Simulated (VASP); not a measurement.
Mg3Sb2: single point with PBE

The system is Mg3Sb2.

```
Mg Sb
1.0
     4.56965    0.00000    0.00000
    -2.28483    3.95744    0.00000
     0.00000    0.00000    7.23994
Mg Sb
3 2
Cartesian
  0.0000 0.0000 0.0000
  0.0000 2.6383 4.5876
  2.2848 1.3191 2.6523
  0.0000 2.6383 1.6562
  2.2848 1.3191 5.5838
```

```yaml
Program: VASP 6.6.1
Task: single point
Functional: PBE
Potentials_or_basis: VASP PAW PBE potentials, release 64 (Mg_sv, Sb_d_GW)
Cutoff: 600 eV
k_mesh: 6 × 6 × 4
Occupations: fermi-dirac, width 0.02 eV
Spin: non-collinear spin, zero start, spin-orbit coupling
Starting_moments: "[[0.0, 0.0, 0.0], [0.0, 0.0, 0.0], [0.0, 0.0, 0.0], [0.0, 0.0, 0.0], [0.0, 0.0, 0.0]] μB"
```

The pressure is 0.7 GPa and the largest force is 0.164 eV/Å. The net moment is 0.00 μB per cell and the valence electrons inside the program's atomic spheres are Mg 8.06, 8.10 (equal values listed once); Sb 12.87.

Forces on the atoms (eV/Å):
```
Mg   0.000  0.000  0.000
Mg   0.000  0.000 -0.027
Mg   0.000  0.000  0.027
Sb   0.000  0.000 -0.164
Sb   0.000  0.000  0.164
```

Stress tensor (GPa, compression positive):
```
0.79 0.00 0.00
0.00 0.79 0.00
0.00 0.00 0.54
```

Moments on the atoms (μB; x, y, z):
```
Mg  0.00 0.00 0.00
Mg  0.00 0.00 0.00
Mg  0.00 0.00 0.00
Sb  0.00 0.00 0.00
Sb  0.00 0.00 0.00
```

It took 27 min on 1 thread of AMD EPYC 7R43 64-Core Processor (Zen 3) (shared host), peak memory 0.87 GiB.

Caveat: the cutoff is under 1.25 times the usual one of these potentials, so pressure, stress and relaxed cells hold a basis-set (Pulay) error.

A closer look at the VASP input:

There is a fault in the input of the VASP run above. ENCUT = 600 eV leaves little margin over the default cutoff (ENMAX) of the Mg_sv potential. An incomplete basis shows most in the stress, where it acts as a false pressure (Pulay stress), and so also in a relaxed cell. The usual choice for stresses is about 1.3 times the largest ENMAX.

So the calculation was run again with this line in the INCAR, and nothing else changed:

```
ENCUT = 650
```

|  | first run | second run |
| --- | --- | --- |
| pressure (GPa) | 0.71 | 0.56 |
| largest force on an atom (eV/Å) | 0.164 | 0.162 |

Here the changes are small in absolute terms, which could only be known by checking.

Both runs used VASP 6.6.1, the later one in a build with local bug fixes that don't change this comparison. The second took 16 min on one core of an Intel Xeon 6975P-C, on a shared host.

Command line:

```sh
cat potpaw_PBE.64/Mg_sv/POTCAR potpaw_PBE.64/Sb_d_GW/POTCAR > POTCAR
mpirun -np 1 vasp_ncl > vasp.out
```
